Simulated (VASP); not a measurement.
# TiO2 (Rutile): kohn-Sham gap at PBE against ratio of the in-plane lattice constants, fitted and tested on a withheld row

System: TiO2 (Rutile), 2 Ti and 4 O in the cell, space group P4_2/mnm. From the study “G0W0 gap of TiO2 (Rutile) against strain”.

Method: GW series: G0W0 on PBE; plane waves and PAW (VASP 6.6.1). A straight line through gap against the logarithm of the in-plane lattice constant has a slope of -3.31 eV for G0W0 and -3.45 eV for PBE, which is 4 % steeper; it misses the G0W0 points by up to 19 meV. A parabola through the other points puts the gap at ratio 1.01 at 3.401 eV, against 3.385 eV computed; left out in turn, the inner points are missed by up to 16 meV. Those values are in doubt.

Results; the value marked ? is withheld:

| ratio of the in-plane lattice constants | Kohn-Sham gap at PBE (eV) |
| --- | --- |
| 0.98 | 1.9190 |
| 0.99 | 1.8802 |
| 1 | 1.8443 |
| 1.01 | ? |
| 1.02 | 1.7815 |

Choose a law, fit it, and give the withheld kohn-Sham gap at PBE (ratio of the in-plane lattice constants = 1.01).

**Law.** While the same band edges bound the gap, it moves smoothly with strain; a parabola in u = ln(a/a0) holds the slope and its change. The axis out of the plane and the fractional positions are held. In symbols, E_g = c0 + c1 u + c2 u², with kohn-Sham gap at PBE in eV.

**Fit.** Least squares on 4 rows gives c0 = 1.84434, c1 = -3.43239 and c2 = 13.0793.

| ratio of the in-plane lattice constants | u | computed | fit | computed − fit |
| --- | --- | --- | --- | --- |
| 0.98 | -0.020203 | 1.9190 | 1.91902 | -0.00002 |
| 0.99 | -0.01005 | 1.8802 | 1.88016 | 0.00004 |
| 1 | 0 | 1.8443 | 1.84434 | -0.00004 |
| 1.02 | 0.019803 | 1.7815 | 1.78150 | 0.00000 |

The slope at u = 0 is -0.0343 eV for each per cent of in-plane strain.

**Prediction.** At ratio of the in-plane lattice constants = 1.01, u = 0.0099503, so the law predicts 1.81148 eV. The computed value is 1.8107 eV, 0.00078 below the prediction (under 0.1 % of it). The row lies between fitted rows, so this is an interpolation.

Wall times in the study that this comes from, which may hold more runs than are used here (VASP, PBE, TiO2, 6 atoms), all on 8 MPI ranks of Intel Xeon 6975P-C (Granite Rapids), shared host:

| run | k-mesh | cutoff | bands | screening cutoff | runs | wall time |
| --- | --- | --- | --- | --- | --- | --- |
| relaxation of atoms | 5×5×7 | 520 eV | – | – | 1 | 9.6 s |
| SCF and bands | 4×4×4 | 440 eV | – | – | 1 | 22 s |
| empty bands | 4×4×4 | 440 eV | – | – | 5 | 12 to 16 s each |
| G0W0 | 4×4×4 | 440 eV | 192 | 120 eV | 5 | 3.2 to 4.2 min each |
| SCF | 4×4×4 | 440 eV | – | – | 4 | 6.4 to 8.2 s each |

Each time is that of one step. Some steps read the files of earlier runs, which need not all be listed here.

## Going back to the frequency grid

The log of the run of G0W0 on PBE for TiO2 with 192 bands and a gap of 3.385 eV flags a fault:

```text
 -----------------------------------------------------------------------------
|                                                                             |
|           W    W    AA    RRRRR   N    N  II  N    N   GGGG   !!!           |
|           W    W   A  A   R    R  NN   N  II  NN   N  G    G  !!!           |
|           W    W  A    A  R    R  N N  N  II  N N  N  G       !!!           |
|           W WW W  AAAAAA  RRRRR   N  N N  II  N  N N  G  GGG   !            |
|           WW  WW  A    A  R   R   N   NN  II  N   NN  G    G                |
|           W    W  A    A  R    R  N    N  II  N    N   GGGG   !!!           |
|                                                                             |
|     Automatic setting of frequency mesh for GW failed. Frequency mesh       |
|     properly not suitable for determining QP energies. Consider             |
|     increasing number of kpoints.                                           |
|                                                                             |
 -----------------------------------------------------------------------------
```

With NOMEGA = 48 and the range left to VASP, the grid reaches 407 eV, and near 10 eV its points lie 0.72 eV apart. Its first step, 0.86 eV, is too large beside a starting gap of 1.81 eV. The warning suggests more k points, but the grid itself can be refined on the same mesh. Unless CSHIFT is set, fewer frequencies also mean a wider broadening of the response, and a wide broadening shifts the quasiparticle levels.

The cure is more frequencies, with the end of the grid's dense part (OMEGAMAX) set by hand. CSHIFT is fixed as well, or the broadening would change with every grid. After a fresh ground state and empty bands, the GW step runs with these changes:

```diff
-NOMEGA = 48
+NOMEGA = 384
+MAXMEM = 1400
+OMEGAMAX = 30
+CSHIFT = 0.2
```

MAXMEM only caps each rank's memory. All runs of the test:

| run | NOMEGA | OMEGAMAX (eV) | CSHIFT (eV) | spacing near 10 eV (eV) | grid warning | gap (eV) | wall time |
| --- | --- | --- | --- | --- | --- | --- | --- |
| first run | 48 | default | default | 0.72 | yes | 3.385 | 3.3 min |
| the same again | 48 | default | default | 0.72 | yes | 3.385 | 5.6 min |
| test | 192 | 30 | 0.4 | 0.31 | no | 3.164 | 5.4 min |
| test | 192 | 30 | 0.2 | 0.31 | no | 3.139 | 5.8 min |
| rerun | 384 | 30 | 0.2 | 0.15 | no | 3.143 | 6.4 min |

Doubling the grid from 192 to 384 points moves the gap by 4 meV, and the warning is gone. Halving the broadening from 0.4 to 0.2 eV moves it by 25 meV. That leaves about 0.03 eV of doubt from the frequency integration. The first run was on 8 MPI ranks of Intel Xeon 6975P-C (Granite Rapids), shared host. The new runs used another build of VASP 6.6.1, on 8 MPI ranks of AMD EPYC (Zen 3) in a virtual machine, shared host.

The quasiparticle gap on this mesh is 3.14 eV, not 3.38 eV: the first grid put it 0.24 eV (8 %) too high. The slope of the gap against ln a (from 5 runs) becomes -4.06 eV in place of -3.31 eV. Any other number above that rests on the quasiparticle levels is still that of the coarse grid. Convergence in the bands, the response cutoff and the k mesh is a separate matter, which this test doesn't settle.

[Hosts, paths, dates, database ids (printed as entryN), source tags and the programs' standing remarks are cut or masked in the printed files.]

[Pressures printed for these runs are not shown converged in the cutoff: they can be off by several GPa and have the wrong sign.]

[In band tables of VASP the shares of atoms and orbitals are scaled to a sum of 1 inside the atoms' spheres.]
